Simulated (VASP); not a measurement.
Set up this calculation in VASP 6.6.1, as the native input.

| Quantity | Value |
| --- | --- |
| Task | single point |
| Functional | LDA |
| Potentials or basis | VASP PAW LDA potentials, release 64 (Mg_sv, O) |
| Cutoff | 600 eV |
| k mesh | 9 × 9 × 6 |
| Occupations | fermi-dirac, width 0.05 eV |
| Spin | no spin polarisation |
| Dipole correction | no |
| Further INCAR settings | ALGO = Normal; EDIFF = 1e-06; NBANDS = 24 |

The structure of MgO lies in POSCAR:

```
MgO
1.0
    3.3296934990      0.0000000000      0.0000000000
   -1.6648467495      2.8835991569      0.0000000000
    0.0000000000      0.0000000000      5.0158818481
Mg O
2 2
Direct
    0.6666666667      0.3333333333      0.5021597400
    0.3333333333      0.6666666667      0.0021597400
    0.6666666667      0.3333333333      0.9024402600
    0.3333333333      0.6666666667      0.4024402600
```

The input as run:

INCAR

```
SYSTEM = MgO
ALGO     = Normal         ! electronic algorithm
EDIFF    = 1E-6           ! SCF threshold, eV
ENCUT    = 600            ! plane-wave cutoff, eV
GGA_COMPAT= .False.      
ISIF     = 2              ! what is computed and relaxed
ISMEAR   = -1             ! smearing method
LASPH    = .True.         ! aspherical terms in the spheres
LCHARG   = .False.        ! write CHGCAR
LREAL    = .False.        ! projectors in reciprocal space
LWAVE    = .False.        ! write WAVECAR
NBANDS   = 24             ! bands
NELM     = 120            ! most SCF steps
PREC     = Accurate       ! precision mode
SIGMA    = 0.05           ! smearing width, eV
```

KPOINTS

```
k-points
0
Gamma
  9 9 6
  0 0 0
```

Potentials or basis: VASP PAW LDA potentials, release 64 (Mg_sv, O).

Run with:

```bash
$ cat potpaw_LDA.64/Mg_sv/POTCAR potpaw_LDA.64/O/POTCAR > POTCAR
$ mpirun -np 1 vasp_std > vasp.out
```

Results of the run:

* Pressure: -6.2 GPa
* Largest force: 0.050 eV/Å
* Band gap on the k mesh: 3.27 eV, direct

Caveat: the cutoff is under 1.25 times the usual one of these potentials, so pressure, stress and relaxed cells hold a basis-set (Pulay) error.

Run time: 24 s on 1 thread of Intel(R) Xeon(R) Platinum 8559C (Emerald Rapids), with other jobs on the host, peak memory 0.18 GiB.

A closer look at the VASP input:

There is a fault in the input of the VASP run above. ENCUT = 600 eV leaves little margin over the default cutoff (ENMAX) of the Mg_sv potential. An incomplete basis shows most in the stress, where it acts as a false pressure (Pulay stress), and so also in a relaxed cell. The usual choice for stresses is about 1.3 times the largest ENMAX.

So the calculation was run again with this line in the INCAR, and nothing else changed:

```
ENCUT = 650
```

|  | first run | second run |
| --- | --- | --- |
| pressure (GPa) | -6.22 | -6.53 |
| gap on the k mesh (eV) | 3.27 | 3.27 |
| largest force on an atom (eV/Å) | 0.050 | 0.048 |

With the change the pressure falls by 0.31 GPa. As far as this setting goes, the second run's values are the better ones. The other settings and the input cell are as before, and weren't tested.

Both runs used VASP 6.6.1, the later one in a build with local bug fixes that don't change this comparison. The second took 49 s on one core of an Intel Xeon Platinum 8375C, on a shared host.
